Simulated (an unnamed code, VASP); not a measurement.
# Cross-check of MgTiF6 between VASP and the unnamed code, part 2 of 2

Aim: how closely do two programs agree when they are given the same cell, functional and k mesh? The cell is taken from a series of runs on this material, whose earlier steps may have relaxed, scaled, displaced or heated it; both programs get it as it stands.

VASP 6.6.1 and the unnamed code.

So far: The starting structure; the unnamed code: G0W0 gap, r2SCAN.

## Step 3: VASP: G0W0 gap, r2SCAN

Level of this step: G0W0 on r2SCAN, no spin polarisation; plane waves and PAW (Mg_sv_GW, Ti_sv_GW, F_GW) (VASP).

The same cell, functional and mesh now go to VASP, with its own data sets.

Lines of VASP's logs that name or quote its potential files are left out.

The run reads the wave functions of an earlier VASP run, which isn't shown here.

INCAR reads:

```
SYSTEM = MgTiF6
PREC = Accurate
ENCUT = 520
ISMEAR = 0
SIGMA = 0.01
LREAL = .FALSE.
METAGGA = R2SCAN
LASPH = .TRUE.
NBANDS = 142
ALGO = EVGW0
NELMGW = 1
ENCUTGW = 60
NOMEGA = 64
PRECFOCK = Fast
NBANDSGW = 40
LWAVE = .FALSE.
LCHARG = .FALSE.
```

POSCAR reads:

```
MgTiF6
1.0
    2.6082800939      1.5058912144      4.4445075640
   -2.6082800939      1.5058912144      4.4445075640
    0.0000000000     -3.0117824287      4.4445075640
Mg Ti F
1 1 6
Direct
    0.5000000000      0.5000000000      0.5000000000
    0.0000000000      0.0000000000      0.0000000000
    0.6716176500      0.8424555800      0.2422443300
    0.8424555800      0.2422443300      0.6716176500
    0.7577556700      0.3283823500      0.1575444200
    0.1575444200      0.7577556700      0.3283823500
    0.3283823500      0.1575444200      0.7577556700
    0.2422443300      0.6716176500      0.8424555800
```

KPOINTS reads:

```
Automatic mesh
0
Gamma
2 2 2
0 0 0
```

The projector-augmented-wave data sets are Mg_sv_GW, Ti_sv_GW and F_GW (PBE family, release 64).

Run with:

```console
$ export OMP_NUM_THREADS=3
$ mpirun -np 1 vasp_std
```

Numbers of over 12 decimals in the logs are rounded to 6 here.

The log of the run:

```text
[banner, memory and clock lines left out]
running    1 mpi-ranks, on    1 nodes
 distrk:  each k-point on    1 cores,    1 groups
 distr:  one band on    1 cores,    1 groups
 Offloading initialized ...    1 GPUs detected
 POSCAR found type information on POSCAR MgTiF
 POSCAR found :  3 types and       8 ions
|                                                                             |
|               ----> ADVICE to this user running VASP <----                  |
|                                                                             |
|     You enforced a specific xc type in the INCAR file but a different       |
|     [... a line on the potential file left out ...]
|     I HOPE YOU KNOW WHAT YOU ARE DOING!                                     |
|                                                                             |

|                                                                             |
|           W    W    AA    RRRRR   N    N  II  N    N   GGGG   !!!           |
|           W    W   A  A   R    R  NN   N  II  NN   N  G    G  !!!           |
|           W    W  A    A  R    R  N N  N  II  N N  N  G       !!!           |
|           W WW W  AAAAAA  RRRRR   N  N N  II  N  N N  G  GGG   !            |
|           WW  WW  A    A  R   R   N   NN  II  N   NN  G    G                |
|           W    W  A    A  R    R  N    N  II  N    N   GGGG   !!!           |
|                                                                             |
|     The default for ENCUTGWSOFT is different in this version of VASP.       |
|     please manually set ENCUTGWSOFT =60 in the INCAR file.                  |
|                                                                             |

 LDA part: xc-table for (None), standard interpolation
 found WAVECAR, reading the header
 POSCAR, INCAR and KPOINTS ok, starting setup
 FFT: planning ... GRIDC
 FFT: planning ... GRID_SOFT
 FFT: planning ... GRID
 reading WAVECAR
 the WAVECAR file was read successfully
 initial charge from wavefunction

 The Fermi energy was updated, please check that it is located mid-gap
 values below the HOMO (VB) or above the LUMO (CB) will cause erroneous energies
 E-fermi :   0.1313

 calculate exact exchange contribution
 the WAVEDER file was read successfully
energies w=
    0.000    0.000    1.850    0.000    3.697    0.000    5.536    0.000
    7.363    0.000    9.176    0.000   10.971    0.000   12.746    0.000
   14.501    0.000   16.233    0.000   17.942    0.000   19.627    0.000
   21.291    0.000   22.932    0.000   24.553    0.000   26.155    0.000
   27.740    0.000   29.309    0.000   30.866    0.000   32.413    0.000
   33.953    0.000   35.488    0.000   37.022    0.000   38.557    0.000
   40.098    0.000   41.648    0.000   43.210    0.000   44.790    0.000
   46.390    0.000   48.016    0.000   49.673    0.000   51.366    0.000
   53.100    0.000   54.884    0.000   56.722    0.000   58.624    0.000
   60.599    0.000   62.655    0.000   64.805    0.000   67.060    0.000
   69.436    0.000   71.948    0.000   74.616    0.000   77.462    0.000
   80.513    0.000   83.798    0.000   87.355    0.000   91.227    0.000
   95.468    0.000  100.142    0.000  105.329    0.000  111.128    0.000
  117.664    0.000  125.097    0.000  133.636    0.000  143.556    0.000
  155.230    0.000  169.172    0.000  186.117    0.000  207.149    0.000
  233.933    0.000  269.171    0.000  317.560    0.000  388.035    0.000
 responsefunction array rank=     113
 LDA part: xc-table for (None), standard interpolation

 allocating  64 responsefunctions rank=   113
 shmem allocating  64 responsefunctions rank=   113
 response function shared by NCSHMEM nodes    1
 Doing            64  frequencies on each core in blocks of            64
NQ=   1    0.0000    0.0000    0.0000,
|.........|.........|.........|.........|.........|.........|.........|.........
 performed        101000 updates of chi_q(r,r)
 total number of BLAS operations         10.39 Gflops
NQ=   2    0.5000    0.0000    0.0000,
|.........|.........|.........|.........|.........|.........|.........|.........
 performed        248000 updates of chi_q(r,r)
 total number of BLAS operations         25.17 Gflops
NQ=   3    0.5000    0.5000    0.0000,
|.........|.........|.........|.........|.........|.........|.........|.........
 performed        395000 updates of chi_q(r,r)
 total number of BLAS operations         39.94 Gflops
NQ=   4    0.5000    0.5000    0.5000,
|.........|.........|.........|.........|.........|.........|.........|.........
 performed        496000 updates of chi_q(r,r)
 total number of BLAS operations         49.43 Gflops
 resolving degeneracies of screened two electron integrals

 calculate QP shifts <psi_nk| G(iteration)W_0 |psi_nk>: iteration 1
 entering main loop
```

Parts of OUTCAR (step 3):

```text
ion  position               nearest neighbor table
   1  0.500  0.500  0.500-   4 1.97   6 1.97   5 1.97   8 1.97   7 1.97   3 1.97
   2  0.000  0.000  0.000-   5 1.87   8 1.87   6 1.87   4 1.87   7 1.87   3 1.87
   3  0.672  0.842  0.242-   2 1.87   1 1.97
   4  0.842  0.242  0.672-   2 1.87   1 1.97
   5  0.758  0.328  0.158-   2 1.87   1 1.97
   6  0.158  0.758  0.328-   2 1.87   1 1.97
   7  0.328  0.158  0.758-   2 1.87   1 1.97
   8  0.242  0.672  0.842-   2 1.87   1 1.97

  LATTYP: Found a trigonal (rhomboedric) cell.
 ALAT       =     5.3688435332
 COS(alpha) =     0.5279620073

 Subroutine GETGRP returns: Found  6 space group operations
 (whereof  6 operations were pure point group operations)

The static configuration has the point symmetry S_6 .

 Found      4 irreducible k-points:

   k-points           NKPTS =      4   k-points in BZ     NKDIM =      8   number of bands    NBANDS=    142

   dimension x,y,z NGX =    40 NGY =   40 NGZ =   40
   dimension x,y,z NGXF=    80 NGYF=   80 NGZF=   80

   ENCUT  =  520.0 eV  38.22 Ry    6.18 a.u.   9.98  9.98  9.98*2*pi/ulx,y,z

   NELECT =      64.0000    total number of electrons

  energy-cutoff  :      520.00
  volume of cell :      104.74
      direct lattice vectors                 reciprocal lattice vectors
     2.608280094  1.505891214  4.444507564     0.191697204  0.110676432  0.074998935
    -2.608280094  1.505891214  4.444507564    -0.191697204  0.110676432  0.074998935
     0.000000000 -3.011782429  4.444507564     0.000000000 -0.221352864  0.074998935

 k-points in reciprocal lattice and weights: Automatic mesh
   0.00000000  0.00000000  0.00000000       0.125
   0.50000000  0.00000000  0.00000000       0.375
   0.50000000  0.50000000  0.00000000       0.375
   0.50000000  0.50000000  0.50000000       0.125

 E-fermi :   0.1313

 QP shifts <psi_nk| G(iteration)W_0 |psi_nk>: iteration 1
 for sc-GW calculations column KS-energies equals QP-energies in previous step
 and V_xc(KS)=  KS-energies - (<T + V_ion + V_H > + <T+V_H+V_ion>^1  + <V_x>^1)
 k-point   1 :       0.0000    0.0000    0.0000
  band No.  KS-energies  QP-energies   sigma(KS)   V_xc(KS)     V^pw_x(r,r')   Z            occupation Imag(sigma)
    ...
     29      -2.8890      -4.5114     -25.7464     -23.6554     -30.6140       0.7759       2.0000       0.3483
     30      -2.7476      -4.4445     -25.5768     -23.3859     -30.5438       0.7745       2.0000       0.3602
     31      -2.5208      -4.1987     -25.8680     -23.7078     -30.8531       0.7768       2.0000       0.3534
     32      -2.5208      -4.1987     -25.8680     -23.7078     -30.8531       0.7768       2.0000       0.3534
     33       2.7921       5.8749     -16.7020     -20.7006     -11.9941       0.7710       0.0000      -0.3326
     34       2.7921       5.8749     -16.7020     -20.7006     -11.9941       0.7710       0.0000      -0.3326
     35       2.7921       5.8749     -16.7020     -20.7006     -11.9941       0.7710       0.0000      -0.3326
     36       5.5502       8.7958     -18.8148     -23.0698     -14.5424       0.7628       0.0000      -0.3302
    ...

 k-point   2 :       0.5000    0.0000    0.0000
  band No.  KS-energies  QP-energies   sigma(KS)   V_xc(KS)     V^pw_x(r,r')   Z            occupation Imag(sigma)
    ...
     29      -2.8832      -4.5561     -25.5676     -23.3958     -30.5321       0.7702       2.0000       0.3689
     30      -2.8166      -4.4860     -25.6064     -23.4420     -30.5618       0.7713       2.0000       0.3649
     31      -2.7610      -4.4616     -25.6307     -23.4325     -30.6137       0.7736       2.0000       0.3612
     32      -2.6636      -4.3565     -25.7120     -23.5284     -30.6950       0.7752       2.0000       0.3577
     33       2.8021       5.8624     -16.7288     -20.7210     -12.0319       0.7666       0.0000      -0.3320
     34       2.8362       5.8904     -16.8292     -20.8124     -12.1906       0.7668       0.0000      -0.3306
     35       2.9005       5.9345     -17.0607     -21.0614     -12.4717       0.7584       0.0000      -0.3318
     36       5.4032       8.6271     -18.4038     -22.5701     -14.1330       0.7738       0.0000      -0.3206
    ...

 k-point   3 :       0.5000    0.5000    0.0000
  band No.  KS-energies  QP-energies   sigma(KS)   V_xc(KS)     V^pw_x(r,r')   Z            occupation Imag(sigma)
    ...
     29      -3.0481      -4.7764     -25.1895     -22.9346     -30.1628       0.7665       2.0000       0.3760
     30      -2.9468      -4.5985     -25.6155     -23.4694     -30.5424       0.7696       2.0000       0.3618
     31      -2.9423      -4.5930     -25.6268     -23.4841     -30.5514       0.7704       2.0000       0.3613
     32      -2.5650      -4.2423     -25.8152     -23.6546     -30.7899       0.7763       2.0000       0.3542
     33       2.7833       5.8804     -16.6482     -20.6520     -11.9109       0.7735       0.0000      -0.3340
     34       2.8809       5.9150     -17.0388     -21.0238     -12.4625       0.7614       0.0000      -0.3290
     35       2.9607       5.9802     -17.2679     -21.2656     -12.7503       0.7553       0.0000      -0.3314
     36       5.1082       8.2566     -17.7994     -21.8345     -13.5320       0.7803       0.0000      -0.3063
    ...

 k-point   4 :       0.5000    0.5000    0.5000
  band No.  KS-energies  QP-energies   sigma(KS)   V_xc(KS)     V^pw_x(r,r')   Z            occupation Imag(sigma)
    ...
     29      -2.8756      -4.5380     -25.5897     -23.4346     -30.5325       0.7714       2.0000       0.3647
     30      -2.8756      -4.5380     -25.5897     -23.4346     -30.5325       0.7714       2.0000       0.3647
     31      -2.7832      -4.4783     -25.5471     -23.3549     -30.5040       0.7732       2.0000       0.3612
     32      -2.7832      -4.4783     -25.5471     -23.3549     -30.5040       0.7732       2.0000       0.3612
     33       2.8485       5.9022     -16.7876     -20.7731     -12.1315       0.7662       0.0000      -0.3326
     34       2.8933       5.9352     -17.0467     -21.0621     -12.4188       0.7576       0.0000      -0.3334
     35       2.8933       5.9352     -17.0467     -21.0621     -12.4188       0.7576       0.0000      -0.3334
     36       5.4345       8.6745     -18.5703     -22.7780     -14.2865       0.7700       0.0000      -0.3236
    ...
```

## Step 4: Differences

Known differences besides the potentials themselves: VASP keeps PBE cores, the unnamed code makes them for the functional; fixed occupations in the unnamed code, narrow Gaussian smearing in VASP; the cutoff is 500 eV in the unnamed code and 520 eV in VASP; the unnamed code integrates over frequency by contour deformation, VASP on a grid of NOMEGA points; the unnamed code's G0W0 levels solve the quasiparticle equation, VASP's are linearised. Total energies have different zeros and are not compared.

Compared:

```csv
quantity,unnamed code,VASP,difference
G0W0 gap on the mesh (eV),9.68,10.06,-0.38
Kohn-Sham gap under it (eV),5.32,5.30,+0.02
```

## Step 5: Results

```yaml
difference_in_g0w0_gap_on_the_mesh_g0w0_gap_r2scan: -0.38 eV
```

What this shows: The difference in G0W0 gap on the mesh is -0.38 eV (G0W0 gap, r2SCAN). What causes the difference of the G0W0 gap, r2SCAN pair stays open here. Such differences can come from data sets, numerical settings and the points named under the comparisons, not from the functional's error against experiment.

## Rerun on a finer frequency grid

VASP gave no warning about it, but the frequency grid of VASP's run of step 3 is coarse. The input set NOMEGA = 64 and nothing else about the grid, which reaches 388 eV with a spacing of 1.79 eV near 10 eV. A coarse grid also brings a wide broadening, because the default CSHIFT goes as OMEGAMAX/NOMEGA, and that shifts the quasiparticle levels.

The rerun takes more frequencies, sets the end of the grid's dense part (OMEGAMAX), and fixes CSHIFT so that grid and broadening can be tested one at a time. After a fresh ground state and empty bands, the GW step runs with these changes:

```diff
-NOMEGA = 64
+NOMEGA = 384
+KPAR = 4
+MAXMEM = 1400
+OMEGAMAX = 30
+CSHIFT = 0.2
```

MAXMEM only caps each rank's memory and KPAR shares the k points among the ranks. Started by `mpirun -np 8 vasp_std`, it gives these band edges in OUTCAR:

```text
 k-point   1 :       0.0000    0.0000    0.0000
  band No.  KS-energies  QP-energies   sigma(KS)   V_xc(KS)     V^pw_x(r,r')   Z            occupation Imag(sigma)
    ...
     32      -2.5208      -4.1265     -25.7928     -23.7078     -30.8531       0.7701       2.0000       0.0550
    ...
 k-point   3 :       0.5000    0.5000    0.0000
  band No.  KS-energies  QP-energies   sigma(KS)   V_xc(KS)     V^pw_x(r,r')   Z            occupation Imag(sigma)
    ...
     33       2.7833       5.8205     -16.7098     -20.6520     -11.9109       0.7704       0.0000      -0.0541
```

One finer run alone wouldn't show convergence, so it is part of a series:

| run | NOMEGA | OMEGAMAX (eV) | CSHIFT (eV) | spacing near 10 eV (eV) | gap (eV) |
| --- | --- | --- | --- | --- | --- |
| first run | 64 | default | default | 1.79 | 10.061 |
| the same again | 64 | default | default | 1.79 | 10.061 |
| test | 192 | 30 | 0.4 | 0.31 | 9.954 |
| test | 192 | 30 | 0.2 | 0.31 | 9.959 |
| rerun | 384 | 30 | 0.2 | 0.15 | 9.947 |

Doubling the grid from 192 to 384 points moves the gap by 12 meV. Halving the broadening from 0.4 to 0.2 eV moves it by 4 meV. The rerun is thus converged in the frequency integration to about 0.02 eV. Differences are taken before rounding. The first run was on 1 × NVIDIA H100 80GB HBM3 (shared with other runs) with 1 MPI rank × 3 threads of AMD EPYC 7R13 (Zen 3), shared host. The new runs used another build of VASP 6.6.1, on 8 MPI ranks of AMD EPYC (Zen 4) in a virtual machine, shared host.

The quasiparticle gap on this mesh is 9.95 eV, not 10.06 eV: the first grid put it 0.11 eV (1 %) too high. The GW correction to the starting gap is +4.64 eV in place of +4.76 eV. The smallest direct gap goes from 10.07 to 9.95 eV. Any other number that rests on VASP's first quasiparticle levels is still that of the coarse grid. Convergence in the bands, the response cutoff and the k mesh is a separate matter, which this test doesn't settle.

Beside the unnamed code, whose run is unchanged:

| quantity (eV) | unnamed code | VASP, first | VASP, rerun | difference, first | difference, rerun |
| --- | --- | --- | --- | --- | --- |
| G0W0 gap | 9.68 | 10.06 | 9.95 | -0.38 | -0.27 |

The two programs' G0W0 gaps were 0.38 eV apart, and now are 0.27 eV apart. Part of the first difference came from VASP's frequency grid.

[Lines on the potential files, build, host, timing and source positions are cut from VASP's logs without a mark.]

[Logs are printed without paths, hosts, clocks, repeated set-up lines and the standing remarks that a program may print on its own settings, such as how far it seeks lower states.]

[Hosts, paths, dates, database ids (printed as entryN), source tags and the programs' standing remarks are cut or masked in the printed files.]
